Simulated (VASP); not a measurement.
# GaN (Fm-3m) in VASP: G0W0 quasiparticle levels with LDA

Aim: the G0W0 quasiparticle levels of GaN with LDA.

Everything below comes from runs of VASP 6.6.1. Logs are shortened: lines on timing, memory, paths and dates and some standing lists are left out, and cuts for length are marked.

### Step 1. The cell of the first run

The structure is cubic, space group Fm-3m (No. 225). The conventional cell has a = 4.217 Å, b = 4.217 Å, c = 4.217 Å, α = 90.00°, β = 90.00°, γ = 90.00°. Within 2.8 Å of Ga (site symmetry m-3m) lie 6 N at 2.11 Å. Within 2.8 Å of N (site symmetry m-3m) lie 6 Ga at 2.11 Å.

### Step 2. G0W0 quasiparticle levels, LDA

POSCAR

```
GaN
1.0
    0.0000000000      2.1085152350      2.1085152350
    2.1085152350      0.0000000000      2.1085152350
    2.1085152350      2.1085152350      0.0000000000
Ga N
1 1
Direct
    0.0000000000      0.0000000000      0.0000000000
    0.5000000000      0.5000000000      0.5000000000
```

INCAR.step1

```
PREC = Accurate
ENCUT = 500
EDIFF = 1E-8
ISMEAR = 0
SIGMA = 0.01
LREAL = F
LASPH = T
NELM = 100
ALGO = Normal
LWAVE = T
LCHARG = F
```

INCAR.step2

```
PREC = Accurate
ENCUT = 500
EDIFF = 1E-8
ISMEAR = 0
SIGMA = 0.01
LREAL = F
LASPH = T
NELM = 1
ALGO = Exact
LWAVE = T
LCHARG = F
NBANDS = 69
LOPTICS = T
ISTART = 1
```

INCAR.step3

```
PREC = Accurate
ENCUT = 500
EDIFF = 1E-8
ISMEAR = 0
SIGMA = 0.01
LREAL = F
LASPH = T
ALGO = EVGW0
LWAVE = F
LCHARG = F
NELMGW = 1
NBANDS = 69
ENCUTGW = 80.0
NOMEGA = 48
PRECFOCK = Fast
ISTART = 1
NBANDSGW = 17
```

KPOINTS

```
regular mesh
0
Gamma
  4 4 4
```

Potentials or basis: VASP PAW LDA potentials, release 64 (Ga_d_GW, N_GW).

Started as:

```console
$ cat potpaw_LDA.64/Ga_d_GW/POTCAR potpaw_LDA.64/N_GW/POTCAR > POTCAR
$ cp INCAR.step1 INCAR
$ mpirun -np 1 vasp_std > vasp.out
$ cp INCAR.step2 INCAR
$ mpirun -np 1 vasp_std > vasp.out
$ cp INCAR.step3 INCAR
$ mpirun -np 1 vasp_std > vasp.out
```

OUTCAR:

```text
PREC = Accurate
   ENCUT = 500
   EDIFF = 1E-8
   ISMEAR = 0
   LREAL = F
   LASPH = T
   NELMGW = 1
   ENCUTGW = 80.0
   PRECFOCK = Fast
   ISTART = 1

 ion  position               nearest neighbor table
   1  0.000  0.000  0.000-   2 2.11   2 2.11   2 2.11   2 2.11   2 2.11   2 2.11
   2  0.500  0.500  0.500-   1 2.11   1 2.11   1 2.11   1 2.11   1 2.11   1 2.11

  LATTYP: Found a face centered cubic cell.
 ALAT       =     4.2170304700

  Lattice vectors:

 A1 = (   0.0000000000,   2.1085152350,   2.1085152350)
 A2 = (   2.1085152350,   0.0000000000,   2.1085152350)
 A3 = (   2.1085152350,   2.1085152350,   0.0000000000)

Analysis of symmetry for initial positions (statically):
=====================================================================
 Subroutine PRICEL returns:
 Original cell was already a primitive cell.

 Routine SETGRP: Setting up the symmetry group for a
 face centered cubic supercell.

 Subroutine GETGRP returns: Found 48 space group operations
 (whereof 48 operations were pure point group operations)
 out of a pool of 48 trial point group operations.

The static configuration has the point symmetry O_h .

Analysis of symmetry for dynamics (positions and initial velocities):
=====================================================================
 Subroutine PRICEL returns:
 Original cell was already a primitive cell.

 Routine SETGRP: Setting up the symmetry group for a
 face centered cubic supercell.

 Subroutine GETGRP returns: Found 48 space group operations
 (whereof 48 operations were pure point group operations)
 out of a pool of 48 trial point group operations.

The dynamic configuration has the point symmetry O_h .

 Subroutine INISYM returns: Found 48 space group operations
 (whereof 48 operations are pure point group operations),
 and found     1 'primitive' translations

----------------------------------------------------------------------------------------

                                     Primitive cell

  volume of cell :      18.7482

  direct lattice vectors                    reciprocal lattice vectors
     0.000000000  2.108515235  2.108515235    -0.237133691  0.237133691  0.237133691
     2.108515235  0.000000000  2.108515235     0.237133691 -0.237133691  0.237133691
     2.108515235  2.108515235  0.000000000     0.237133691  0.237133691 -0.237133691

  length of vectors
     2.981890842  2.981890842  2.981890842     0.410727601  0.410727601  0.410727601

  position of ions in fractional coordinates (direct lattice)
     0.000000000  0.000000000  0.000000000
     0.500000000  0.500000000  0.500000000

  ion indices of the primitive-cell ions
   primitive index   ion index
                 1           1
                 2           2

----------------------------------------------------------------------------------------

 KPOINTS: regular mesh

Automatic generation of k-mesh.
 Grid dimensions read from file:
 generate k-points for:    4    4    4

 Generating k-lattice:

  Cartesian coordinates                     Fractional coordinates (reciprocal lattice)
    -0.059283423  0.059283423  0.059283423     0.250000000  0.000000000  0.000000000
     0.059283423 -0.059283423  0.059283423     0.000000000  0.250000000  0.000000000
     0.059283423  0.059283423 -0.059283423     0.000000000  0.000000000  0.250000000

  Length of vectors
     0.102681900  0.102681900  0.102681900

  Shift w.r.t. Gamma in fractional coordinates (k-lattice)
     0.000000000  0.000000000  0.000000000

 Subroutine IBZKPT returns following result:
 ===========================================

 Found      8 irreducible k-points:

 Following reciprocal coordinates:
            Coordinates               Weight
  0.000000  0.000000  0.000000      1.000000
  0.250000  0.000000  0.000000      8.000000
  0.500000  0.000000  0.000000      4.000000
  0.250000  0.250000  0.000000      6.000000
  0.500000  0.250000  0.000000     24.000000
 -0.250000  0.250000  0.000000     12.000000
  0.500000  0.500000  0.000000      3.000000
 -0.250000  0.500000  0.250000      6.000000
   k-points           NKPTS =      8   k-points in BZ     NKDIM =     64   number of bands    NBANDS=     69
   number of dos      NEDOS =    301   number of ions     NIONS =      2
   total plane-waves  NPLWV =  13824
   dimension x,y,z NGX =    24 NGY =   24 NGZ =   24
   dimension x,y,z NGXF=    48 NGYF=   48 NGZF=   48
   ions per type =               1   1
   NGX,Y,Z   is equivalent  to a cutoff of  13.38, 13.38, 13.38 a.u.
   NGXF,Y,Z  is equivalent  to a cutoff of  26.76, 26.76, 26.76 a.u.
 SYSTEM =  unknown system
   PREC   = accura    normal or accurate (medium, high low for compatibility)
   ISTART =      1    job   : 0-new  1-cont  2-samecut
   ICHARG =      0    charge: 1-file 2-atom 10-const
   ISPIN  =      1    spin polarized calculation?
   LNONCOLLINEAR =      F non collinear calculations
   LSORBIT =      F    spin-orbit coupling
   LASPH  =      T    aspherical Exc in radial PAW
   ENCUT  =  500.0 eV  36.75 Ry    6.06 a.u.   5.44  5.44  5.44*2*pi/ulx,y,z
   NELM   =     60;   NELMIN=  2; NELMDL=  0     # of ELM steps
   EDIFF  = 0.1E-07   stopping-criterion for ELM
   LREAL  =      F    real-space projection
   EDIFFG = 0.1E-06   stopping-criterion for IOM
   NSW    =      0    number of steps for IOM
   IBRION =     -1    ionic relax: 0-MD 1-quasi-New 2-CG
   NFREE  =      0    steps in history (QN), initial steepest desc. (CG)
   ISIF   =      0    stress and relaxation
   ISYM   =      3    0-nonsym 1-usesym 2-fastsym
   POTIM  = 0.5000    time-step for ionic-motion
   TEBEG  =    0.0;   TEEND  =   0.0 temperature during run
   PSTRESS=    0.0 pullay stress
   NELECT =      18.0000    total number of electrons
   NUPDOWN=      -1.0000    fix difference up-down
   EMIN   =  10.00;   EMAX   =-10.00  energy-range for DOS
   EFERMI =   0.00;   METHOD = LEGACY
   ISMEAR =     0;   SIGMA  =   0.01  broadening in eV -4-tet -1-fermi 0-gaus
   EFERMI_NEDOS =   21; number of points for ismear=-14 and -15
   IALGO  =     38    algorithm
   IMIX   =      4    mixing-type and parameters
     AMIX     =   0.40;   BMIX     =  1.00
     AMIX_MAG =   1.60;   BMIX_MAG =  1.00
  volume/ion in A,a.u.               =       9.37        63.26
  Fermi-wavevector in a.u.,A,eV,Ry     =   1.615024  3.051952 35.488101  2.608302
  Thomas-Fermi vector in A             =   2.709838
   LORBIT       =      0    0 simple, 1 ext, 2 COOP (PROOUT), +10 PAW based schemes
   GGA     = CA    functional components
   LHFCALC =     T    Hartree Fock is set to
   PRECFOCK=fast      Normal, Fast or Accurate (Low or Medium for compatibility)
   ENCUT4O =  -1.0   cutoff for four orbital integrals eV
   NKREDX  =     1    reduce k-point grid by
   NKREDY  =     1    reduce k-point grid by
   NKREDZ  =     1    reduce k-point grid by
   AEXX    =    1.0000 exact exchange contribution
   HFSCREEN=    0.0000 screening length (either q_TF or 0.3 A-1)
   HFSCREENC=   0.0000 screening length for correlation (either q_TF or 0.3 A-1)
   ENCUTFOCK=  -1.0 apply spherical cutoff to Coloumb kernel
   IVDW    =     0    specifies the selected vdW correction
   LEPSILON=     F    determine dielectric tensor
   LRPA    =     F    only Hartree local field effects (RPA)
   LRPAFORCE           =     F    calculate RPA forces
   ENCUTGW             =  80.0    cutoff for response function in eV
   ENCUTGWSOFT         =  64.0    soft cutoff for Coulomb kernel in GW response function in eV
   ENCUTLF             =  -1.0    cutoff for local field effects
   NELMGW              =     1    number of iterations in solving QP/BSE equation
   NELMHF              =     1    number of iterations in the inner HF iteration
   NKREDLFX            =     1    NKREDLFY  =   1   NKREDLFZ  =   1
 non-spin polarized calculation
 Gauss-broadening in eV      SIGMA  =   0.01
  energy-cutoff  :      500.00
  volume of cell :       18.75
 maximum number of plane-waves:       531
 NGX is ok and might be reduce to    24
  NGX = 12; NGY = 12; NGZ = 12
   NGX = 11   NGY = 11   NGZ = 11
 maximum number of plane-waves:        34
 NGX is ok and might be reduce to    10

 QP shifts <psi_nk| G(iteration)W_0 |psi_nk>: iteration 1
 for sc-GW calculations column KS-energies equals QP-energies in previous step
 and V_xc(KS)=  KS-energies - (<T + V_ion + V_H > + <T+V_H+V_ion>^1  + <V_x>^1)

 k-point   1 :       0.0000    0.0000    0.0000
  band No.  KS-energies  QP-energies   sigma(KS)   V_xc(KS)     V^pw_x(r,r')   Z            occupation Imag(sigma)

      1      -9.6906     -10.4307     -15.5951     -14.5559     -24.1874       0.7122       2.0000       1.3954
      2      -6.6885      -9.9510     -26.2408     -21.8099     -34.9189       0.7363       2.0000       0.2522
      3      -6.6885      -9.9510     -26.2408     -21.8099     -34.9189       0.7363       2.0000       0.2522
      4      -6.6885      -9.9510     -26.2408     -21.8099     -34.9189       0.7363       2.0000       0.2522
      5      -6.5873      -9.9583     -26.5762     -22.0059     -35.4103       0.7376       2.0000       0.3026
      6      -6.5873      -9.9583     -26.5762     -22.0059     -35.4103       0.7376       2.0000       0.3026
[... 9 lines left out ...]
     16      23.1315      24.3684     -11.7718     -13.3847      -4.5569       0.7669       0.0000      -0.5704
     17      23.5301      24.0059      -9.1829      -9.7880      -2.5508       0.7864       0.0000      -0.3502

 k-point   2 :       0.2500    0.0000    0.0000
  band No.  KS-energies  QP-energies   sigma(KS)   V_xc(KS)     V^pw_x(r,r')   Z            occupation Imag(sigma)

      1      -8.5008      -9.2301     -15.9666     -14.9300     -24.3365       0.7035       2.0000       1.2473
      2      -6.7289     -10.0070     -26.2554     -21.7980     -35.0467       0.7355       2.0000       0.2993
      3      -6.7289     -10.0070     -26.2554     -21.7980     -35.0467       0.7355       2.0000       0.2993
      4      -6.7222      -9.9271     -25.9926     -21.6373     -34.6558       0.7359       2.0000       0.2715
      5      -6.5572      -9.8783     -26.4840     -21.9845     -35.2284       0.7381       2.0000       0.2686
      6      -6.5572      -9.8783     -26.4840     -21.9845     -35.2284       0.7381       2.0000       0.2686
[... 9 lines left out ...]
     16      25.1938      26.0113     -11.8536     -12.8804      -5.5522       0.7962       0.0000      -0.4468
     17      32.1466      33.0311     -10.5096     -11.6045      -3.2319       0.8078       0.0000      -1.0056

 k-point   3 :       0.5000    0.0000    0.0000
  band No.  KS-energies  QP-energies   sigma(KS)   V_xc(KS)     V^pw_x(r,r')   Z            occupation Imag(sigma)
[... 85 lines left out ...]
      1      -8.2648     -10.4470     -22.3303     -19.2497     -31.3520       0.7084       2.0000       0.6639
      2      -6.8735     -10.0708     -25.8845     -21.5319     -34.5272       0.7346       2.0000       0.2595
      3      -6.4735      -9.8588     -26.7178     -22.1249     -35.5690       0.7371       2.0000       0.3007
      4      -6.3999      -9.7186     -26.6302     -22.1348     -35.3437       0.7382       2.0000       0.2470
      5      -6.3999      -9.7186     -26.6302     -22.1348     -35.3437       0.7382       2.0000       0.2470
      6      -3.3303      -5.1623     -22.1343     -19.6756     -30.0208       0.7451       2.0000       0.5730
[... 9 lines left out ...]
     16      34.8558      36.2859     -13.3762     -15.0768      -6.6107       0.8409       0.0000      -1.2161
     17      36.7943      37.9968      -9.9278     -11.4078      -2.7111       0.8126       0.0000      -1.0899

 k-point   8 :      -0.2500    0.5000    0.2500
  band No.  KS-energies  QP-energies   sigma(KS)   V_xc(KS)     V^pw_x(r,r')   Z            occupation Imag(sigma)

      1      -7.9359     -10.2355     -22.7920     -19.5682     -31.7700       0.7133       2.0000       0.6228
      2      -6.6806      -9.9101     -26.0982     -21.7129     -34.7599       0.7364       2.0000       0.2616
      3      -6.6806      -9.9101     -26.0982     -21.7129     -34.7599       0.7364       2.0000       0.2616
      4      -6.6596      -9.9500     -26.3413     -21.8636     -35.2012       0.7348       2.0000       0.3249
      5      -6.3998      -9.7206     -26.6313     -22.1350     -35.3457       0.7386       2.0000       0.2467
      6      -3.5365      -5.2770     -21.8636     -19.5154     -29.8414       0.7412       2.0000       0.6021
[... 9 lines left out ...]
     16      34.7766      36.1690     -13.1500     -14.8060      -5.9374       0.8408       0.0000      -1.4424
     17      37.1124      38.7359     -12.8491     -14.8254      -4.6706       0.8215       0.0000      -1.8737
```

It took 2.8 min on 1 thread of AMD EPYC, shared host; peak memory 0.15 GiB.

What came out:

```yaml
Quasiparticle_gap: 1.55 eV
Least_direct_quasiparticle_gap: 3.65 eV
Band_gap_of_the_starting_levels_on_the_mesh: 0.54 eV
Least_direct_gap_of_the_starting_levels_on_the_mesh: 2.88 eV
```

Caveat: the k points lie up to 0.65 Å⁻¹ apart; screening cutoff and mesh are small and nothing is extrapolated, so the quasiparticle values aren't converged.

A second look at the settings:

The output of the VASP run above holds a warning:

```
Automatic setting of frequency mesh for GW failed. Frequency mesh
properly not suitable for determining QP energies. Consider
increasing number of kpoints.
```

The frequency grid, with NOMEGA = 48 and OMEGAMAX left to VASP, is too coarse for a Kohn–Sham gap of 0.54 eV. The warning speaks of k-points, but it appears when OMEGAMAX/NOMEGA is more than about half the Kohn–Sham gap, and a denser frequency grid ends it on the same k mesh.

The run was repeated with these lines in the INCAR, and nothing else changed:

```
NOMEGA = 128
OMEGAMAX = 30
```

The warning no longer appears. A third run, with NOMEGA = 224, tests whether that is enough.

|  | first run | second run | third run |
| --- | --- | --- | --- |
| quasiparticle gap (eV) | 1.55 | 1.57 | 1.56 |
| least direct quasiparticle gap (eV) | 3.65 | 3.62 | 3.63 |

Here the coarse grid did little harm: the three values of the gap lie within 0.02 eV, and those of the direct gap within 0.03 eV. That could only be known by checking. The k mesh, the bands and the response cutoff are unchanged, so this says nothing about their convergence.

All runs used VASP 6.6.1, the later ones in a build with local bug fixes that don't change this comparison. The second took 28 s on one core of an Intel Xeon 6975P-C, on a shared host.
